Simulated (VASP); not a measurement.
# Gd3Ga (Pm-3m) in VASP: further runs

Runs on Gd3Ga. Level: PBEsol. Tasks: single point.

Everything below comes from runs of VASP 6.6.1. Logs are shortened: lines on timing, memory, paths and dates and some standing lists are left out, and cuts for length are marked.

## 1. The cell of the first run

It takes space group Pm-3m (No. 221, cubic). Conventional cell: a = 4.759 Å, b = 4.759 Å, c = 4.759 Å, α = 90.00°, β = 90.00°, γ = 90.00°. Gd (site symmetry 4/mmm) has 8 Gd at 3.37 Å and 4 Ga at 3.37 Å within 4.4 Å. Ga (site symmetry m-3m) has 12 Gd at 3.37 Å within 4.4 Å.

## 2. Single point, PBEsol, collinear spin, ferromagnetic start

The input, INCAR:

```
PREC = Accurate ; ENCUT = 520
EDIFF = 1E-6 ; ISMEAR = -1
SIGMA = 0.15 ; LREAL = F
LASPH = T ; NELM = 150
ALGO = Normal ; ISIF = 2
LWAVE = F ; LCHARG = F
ISPIN = 2 ; MAGMOM = 7 7 7 0
LORBIT = 11 ; LMAXMIX = 6
GGA = PS ; NBANDS = 46
```

The input, KPOINTS:

```
Automatic mesh
0
Gamma
  5 5 5
```

The input, POSCAR:

```
Gd3Ga
1.0
    4.7590367300      0.0000000000      0.0000000000
    0.0000000000      4.7590367300      0.0000000000
    0.0000000000      0.0000000000      4.7590367300
Gd Ga
3 1
Direct
    0.0000000000      0.5000000000      0.5000000000
    0.5000000000      0.0000000000      0.5000000000
    0.5000000000      0.5000000000      0.0000000000
    0.0000000000      0.0000000000      0.0000000000
```

Potentials or basis: VASP PAW PBE potentials, release 64 (Gd, Ga_d).

The run is started by

```
$ cat potpaw_PBE.64/Gd/POTCAR potpaw_PBE.64/Ga_d/POTCAR > POTCAR
$ mpirun -np 1 vasp_std > vasp.out
```

OUTCAR:

```text
PREC = Accurate
   ENCUT = 520
   EDIFF = 1E-6
   ISMEAR = -1
   LREAL = F
   LASPH = T
   NELM = 150
   ISIF = 2
   ISPIN = 2
   LORBIT = 11
   GGA = PS

 ion  position               nearest neighbor table
   1  0.000  0.500  0.500-   2 3.37   3 3.37   3 3.37   2 3.37   2 3.37   3 3.37   3 3.37   2 3.37

   2  0.500  0.000  0.500-   1 3.37   3 3.37   3 3.37   1 3.37   3 3.37   3 3.37   1 3.37   1 3.37

   3  0.500  0.500  0.000-   1 3.37   2 3.37   1 3.37   2 3.37   2 3.37   2 3.37   1 3.37   1 3.37

   4  0.000  0.000  0.000-

  LATTYP: Found a simple cubic cell.
 ALAT       =     4.7590367300

  Lattice vectors:

 A1 = (   4.7590367300,   0.0000000000,   0.0000000000)
 A2 = (   0.0000000000,   4.7590367300,   0.0000000000)
 A3 = (   0.0000000000,   0.0000000000,   4.7590367300)

Analysis of symmetry for initial positions (statically):
=====================================================================
 Subroutine PRICEL returns:
 Original cell was already a primitive cell.

 Routine SETGRP: Setting up the symmetry group for a
 simple cubic supercell.

 Subroutine GETGRP returns: Found 48 space group operations
 (whereof 48 operations were pure point group operations)
 out of a pool of 48 trial point group operations.

The static configuration has the point symmetry O_h .

Analysis of symmetry for dynamics (positions and initial velocities):
=====================================================================
 Subroutine PRICEL returns:
 Original cell was already a primitive cell.

 Routine SETGRP: Setting up the symmetry group for a
 simple cubic supercell.

 Subroutine GETGRP returns: Found 48 space group operations
 (whereof 48 operations were pure point group operations)
 out of a pool of 48 trial point group operations.

The dynamic configuration has the point symmetry O_h .

Analysis of structural, dynamic, and magnetic symmetry:
=====================================================================
 Subroutine PRICEL returns:
 Original cell was already a primitive cell.

 Routine SETGRP: Setting up the symmetry group for a
 simple cubic supercell.

 Subroutine GETGRP returns: Found 48 space group operations
 (whereof 48 operations were pure point group operations)
 out of a pool of 48 trial point group operations.

[... 114 lines left out ...]
   GGA     = PS    functional components
   LHFCALC =     F    Hartree Fock is set to
   AEXX    =    0.0000 exact exchange contribution
   IVDW    =     0    specifies the selected vdW correction
   LEPSILON=     F    determine dielectric tensor
   LRPA    =     F    only Hartree local field effects (RPA)
 spin polarized calculation
  energy-cutoff  :      520.00
  volume of cell :      107.78
 maximum number of plane-waves:      2945
 NGX is ok and might be reduce to    36
   NGX = 17   NGY = 17   NGZ = 17

 number of electron      66.9999983 magnetization      22.3459407

 Free energy of the ion-electron system (eV)
  ---------------------------------------------------
  ext. energy  EPLUGINS =         0.00000000
  ---------------------------------------------------
  free energy    TOTEN  =       -40.79825432 eV

  energy without entropy =      -40.38999657  energy(sigma->0) =      -40.59412544

 E-fermi :   3.5372     XC(G=0): -10.6951

 val. band max:        3.5353862728   @ k =   0.2000   0.2000   0.0000
 cond. band min:       3.5429788332   @ k =   0.4000   0.4000   0.0000
 fundamental gap:      0.0075925604
 Fermi energy:         3.5372428380

 spin component 1

 k-point     1 :       0.0000    0.0000    0.0000
  band No.  band energies     occupation
      1     -41.4593      1.00000
      2     -41.3099      1.00000
      3     -41.3099      1.00000
      4     -19.2890      1.00000
      5     -19.2890      1.00000
      6     -19.2890      1.00000
[... 469 lines left out ...]
     44       3.1793      0.91579
     45       3.1793      0.91579
 Fermi energy:         3.5372428380

 spin component 2

 k-point     1 :       0.0000    0.0000    0.0000
  band No.  band energies     occupation
      1     -38.2827      1.00000
      2     -38.1012      1.00000
      3     -38.1012      1.00000
      4     -17.0211      1.00000
      5     -17.0211      1.00000
      6     -17.0211      1.00000
[... 469 lines left out ...]
     44       4.6665      0.00054
     45       4.6735      0.00051
 [bands above 45 left out]

------------------------ aborting loop because EDIFF is reached ----------------------------------------

  FORCE on cell =-STRESS in cart. coord.  units (eV):
  Direction    XX          YY          ZZ          XY          YZ          ZX
  --------------------------------------------------------------------------------------
  -------------------------------------------------------------------------------------
  Total       -1.5398395     -1.5398395     -1.5398395     -0.0000000      0.0000000     -0.0000000
  in kB      -22.8891073    -22.8891073    -22.8891073     -0.0000000      0.0000000     -0.0000000
  external PRESSURE =     -22.8891073 kB  Pullay stress =       0.0000000 kB

 VOLUME and BASIS-vectors are now :
 -----------------------------------------------------------------------------
  energy-cutoff  :      520.00
  volume of cell :      107.78
      direct lattice vectors                 reciprocal lattice vectors
     4.759036730  0.000000000  0.000000000     0.210126556  0.000000000  0.000000000
     0.000000000  4.759036730  0.000000000     0.000000000  0.210126556  0.000000000
     0.000000000  0.000000000  4.759036730     0.000000000  0.000000000  0.210126556

 POSITION                                       TOTAL-FORCE (eV/Angst)
 -----------------------------------------------------------------------------------
      0.00000      2.37952      2.37952         0.000000      0.000000      0.000000
      2.37952      0.00000      2.37952         0.000000      0.000000      0.000000
      2.37952      2.37952      0.00000         0.000000      0.000000      0.000000
      0.00000      0.00000      0.00000         0.000000      0.000000      0.000000
 -----------------------------------------------------------------------------------
    total drift:                                0.000000      0.000000      0.000000

  FREE ENERGIE OF THE ION-ELECTRON SYSTEM (eV)
  ---------------------------------------------------
  free  energy   TOTEN  =       -40.7982543179 eV

  energy  without entropy=      -40.3899965701  energy(sigma->0) =      -40.59412544

 total charge

# of ion       s       p       d       f       tot
--------------------------------------------------
    1        2.064   5.547   0.625   7.012  15.247
    2        2.064   5.547   0.625   7.012  15.247
    3        2.064   5.547   0.625   7.012  15.247
    4        0.901   0.728   9.919   0.000  11.548
--------------------------------------------------
tot          7.091  17.367  11.795  21.035  57.289

 magnetization (x)

# of ion       s       p       d       f       tot
--------------------------------------------------
    1        0.011  -0.057   0.228   6.769   6.951
    2        0.011  -0.057   0.228   6.769   6.951
    3        0.011  -0.057   0.228   6.769   6.951
    4       -0.025  -0.046   0.008   0.000  -0.063
--------------------------------------------------
tot          0.007  -0.216   0.691  20.308  20.790
```

Run time: 13 min. Hardware: 1 thread of Oxide Virtual Turin-like, shared host; peak memory 0.26 GiB.

Results:

- Free energy: -40.7983 eV
- Pressure: -2.3 GPa
- Net moment: 22.35 μB per cell
- Site moments: Gd +6.95; Ga -0.06 μB
- Valence electrons inside the program's atomic spheres: Gd 15.25; Ga 11.55

Caveat: the highest band isn't always empty, so the run may have too few bands; the PAW data sets were made with another functional, which shifts forces and pressure a little; spin-orbit coupling is left out, which moves the levels of the heavy elements; semilocal functionals describe open f shells poorly, which spoils levels, moments and volumes. The state reached can hang on the start; a lower one may exist.

## 3. Single point, PBEsol, collinear spin, ferromagnetic start

The input, INCAR:

```
ALGO = Normal
EDIFF = 1E-6
ENCUT = 520
GGA = PS
ISIF = 2
ISMEAR = -1
ISPIN = 2
LASPH = T
LCHARG = F
LMAXMIX = 6
LORBIT = 11
LREAL = F
LWAVE = F
MAGMOM = 7 7 7 0
NBANDS = 46
NELM = 150
PREC = Accurate
SIGMA = 0.15
```

The input, KPOINTS:

```
k-points
0
Gamma
  6 6 6
```

POSCAR is that of step 2.

Potentials or basis: VASP PAW PBE potentials, release 64 (Gd, Ga_d).

The run is started by

```
$ cat potpaw_PBE.64/Gd/POTCAR potpaw_PBE.64/Ga_d/POTCAR > POTCAR
$ mpirun -np 1 vasp_std > vasp.out
```

OUTCAR:

```text
EDIFF = 1E-6
   ENCUT = 520
   GGA = PS
   ISIF = 2
   ISMEAR = -1
   ISPIN = 2
   LASPH = T
   LORBIT = 11
   LREAL = F
   NELM = 150
   PREC = Accurate

 ion  position               nearest neighbor table
   1  0.000  0.500  0.500-   2 3.37   3 3.37   3 3.37   2 3.37   2 3.37   3 3.37   3 3.37   2 3.37

   2  0.500  0.000  0.500-   1 3.37   3 3.37   3 3.37   1 3.37   3 3.37   3 3.37   1 3.37   1 3.37

   3  0.500  0.500  0.000-   1 3.37   2 3.37   1 3.37   2 3.37   2 3.37   2 3.37   1 3.37   1 3.37

   4  0.000  0.000  0.000-

  LATTYP: Found a simple cubic cell.
 ALAT       =     4.7590367300

  Lattice vectors:

 A1 = (   4.7590367300,   0.0000000000,   0.0000000000)
 A2 = (   0.0000000000,   4.7590367300,   0.0000000000)
 A3 = (   0.0000000000,   0.0000000000,   4.7590367300)

Analysis of symmetry for initial positions (statically):
=====================================================================
 Subroutine PRICEL returns:
 Original cell was already a primitive cell.

 Routine SETGRP: Setting up the symmetry group for a
 simple cubic supercell.

 Subroutine GETGRP returns: Found 48 space group operations
 (whereof 48 operations were pure point group operations)
 out of a pool of 48 trial point group operations.

The static configuration has the point symmetry O_h .

Analysis of symmetry for dynamics (positions and initial velocities):
=====================================================================
 Subroutine PRICEL returns:
 Original cell was already a primitive cell.

 Routine SETGRP: Setting up the symmetry group for a
 simple cubic supercell.

 Subroutine GETGRP returns: Found 48 space group operations
 (whereof 48 operations were pure point group operations)
 out of a pool of 48 trial point group operations.

The dynamic configuration has the point symmetry O_h .

Analysis of structural, dynamic, and magnetic symmetry:
=====================================================================
 Subroutine PRICEL returns:
[... 160 lines left out ...]
 fundamental gap:      0.0240579333
 Fermi energy:         3.5484085084

 spin component 1

 k-point     1 :       0.0000    0.0000    0.0000
  band No.  band energies     occupation
      1     -41.4546      1.00000
      2     -41.3053      1.00000
      3     -41.3053      1.00000
      4     -19.2848      1.00000
      5     -19.2848      1.00000
      6     -19.2848      1.00000
[... 949 lines left out ...]
     44       3.2670      0.86719
     45       3.2670      0.86719
 Fermi energy:         3.5484085084

 spin component 2

 k-point     1 :       0.0000    0.0000    0.0000
  band No.  band energies     occupation
      1     -38.2848      1.00000
      2     -38.1030      1.00000
      3     -38.1030      1.00000
      4     -17.0268      1.00000
      5     -17.0268      1.00000
      6     -17.0268      1.00000
[... 949 lines left out ...]
     44       4.6789      0.00053
     45       4.6789      0.00053
 [bands above 45 left out]

------------------------ aborting loop because EDIFF is reached ----------------------------------------

  FORCE on cell =-STRESS in cart. coord.  units (eV):
  Direction    XX          YY          ZZ          XY          YZ          ZX
  --------------------------------------------------------------------------------------
  -------------------------------------------------------------------------------------
  Total       -1.5088084     -1.5088084     -1.5088084     -0.0000000     -0.0000000      0.0000000
  in kB      -22.4278427    -22.4278427    -22.4278427     -0.0000000     -0.0000000      0.0000000
  external PRESSURE =     -22.4278427 kB  Pullay stress =       0.0000000 kB

 VOLUME and BASIS-vectors are now :
 -----------------------------------------------------------------------------
  energy-cutoff  :      520.00
  volume of cell :      107.78
      direct lattice vectors                 reciprocal lattice vectors
     4.759036730  0.000000000  0.000000000     0.210126556  0.000000000  0.000000000
     0.000000000  4.759036730  0.000000000     0.000000000  0.210126556  0.000000000
     0.000000000  0.000000000  4.759036730     0.000000000  0.000000000  0.210126556

 POSITION                                       TOTAL-FORCE (eV/Angst)
 -----------------------------------------------------------------------------------
      0.00000      2.37952      2.37952         0.000000      0.000000      0.000000
      2.37952      0.00000      2.37952         0.000000      0.000000      0.000000
      2.37952      2.37952      0.00000         0.000000      0.000000      0.000000
      0.00000      0.00000      0.00000         0.000000      0.000000      0.000000
 -----------------------------------------------------------------------------------
    total drift:                                0.000000      0.000000      0.000000

  FREE ENERGIE OF THE ION-ELECTRON SYSTEM (eV)
  ---------------------------------------------------
  free  energy   TOTEN  =       -40.8032197296 eV

  energy  without entropy=      -40.4014843240  energy(sigma->0) =      -40.60235203

 total charge

# of ion       s       p       d       f       tot
--------------------------------------------------
    1        2.064   5.547   0.623   7.014  15.247
    2        2.064   5.547   0.623   7.014  15.247
    3        2.064   5.547   0.623   7.014  15.247
    4        0.901   0.728   9.919   0.000  11.548
--------------------------------------------------
tot          7.092  17.367  11.787  21.043  57.289

 magnetization (x)

# of ion       s       p       d       f       tot
--------------------------------------------------
    1        0.010  -0.058   0.220   6.766   6.939
    2        0.010  -0.058   0.220   6.766   6.939
    3        0.010  -0.058   0.220   6.766   6.939
    4       -0.025  -0.047   0.008   0.000  -0.064
--------------------------------------------------
tot          0.006  -0.219   0.668  20.299  20.753
```

stdout:

```text
POSCAR found type information on POSCAR GdGa
 POSCAR found :  2 types and       4 ions
 scaLAPACK will be used
 -----------------------------------------------------------------------------
[... 28 lines left out ...]
|     a few unoccupied bands to accelerate the convergence of                 |
|     molecular-dynamics runs (even for insulators or semiconductors),        |
|     since the presence of unoccupied bands improves wavefunction            |
|     prediction and helps to suppress 'band-crossings'.                      |
|                                                                             |
 -----------------------------------------------------------------------------
```

It took 23 min on 1 thread of Oxide Virtual Turin-like, shared host; peak memory 0.33 GiB.

Results:

| Item | Value |
| --- | --- |
| Free energy | -40.8032 eV |
| Pressure | -2.2 GPa |
| Net moment | 22.26 μB per cell |
| Site moments | Gd +6.94; Ga -0.06 μB |
| Valence electrons inside the program's atomic spheres | Gd 15.25; Ga 11.55 |

Caveat: the highest band isn't always empty, so the run may have too few bands; the PAW data sets were made with another functional, which shifts forces and pressure a little; spin-orbit coupling is left out, which moves the levels of the heavy elements; semilocal functionals describe open f shells poorly, which spoils levels, moments and volumes.

A second look at the settings:

There is a warning in the output of one of the VASP runs behind these results (Gd3Ga, PBEsol, 6×6×6 mesh):

```
Your highest band is occupied at some k-points! Unless you are
performing a calculation for an insulator or semiconductor, without
unoccupied bands, you have included TOO FEW BANDS!! Please increase
the parameter NBANDS in file INCAR to ensure that the highest band
is unoccupied at all k-points. It is always recommended to include
a few unoccupied bands to accelerate the convergence of
molecular-dynamics runs (even for insulators or semiconductors),
since the presence of unoccupied bands improves wavefunction
prediction and helps to suppress 'band-crossings'.
```

With 46 bands the highest one wasn't always empty. A run without an empty band can't tell whether further states should be occupied, and if they should, its results are off.

The run was repeated with this line in the INCAR, all else as before:

```
NBANDS = 65
```

The warning no longer appears.

|  | first run | second run |
| --- | --- | --- |
| energy per atom, σ → 0 (eV) | -10.1506 | -10.1503 |
| pressure (GPa) | -2.24 | -2.25 |
| size of the cell's net moment (μB) | 22.26 | 22.27 |

Here the values hardly move, which could only be known by checking.

Both runs used VASP 6.6.1, the later one in a build with local bug fixes. The second took 15 min on one core of an Intel Xeon Platinum 8375C, on a shared host.
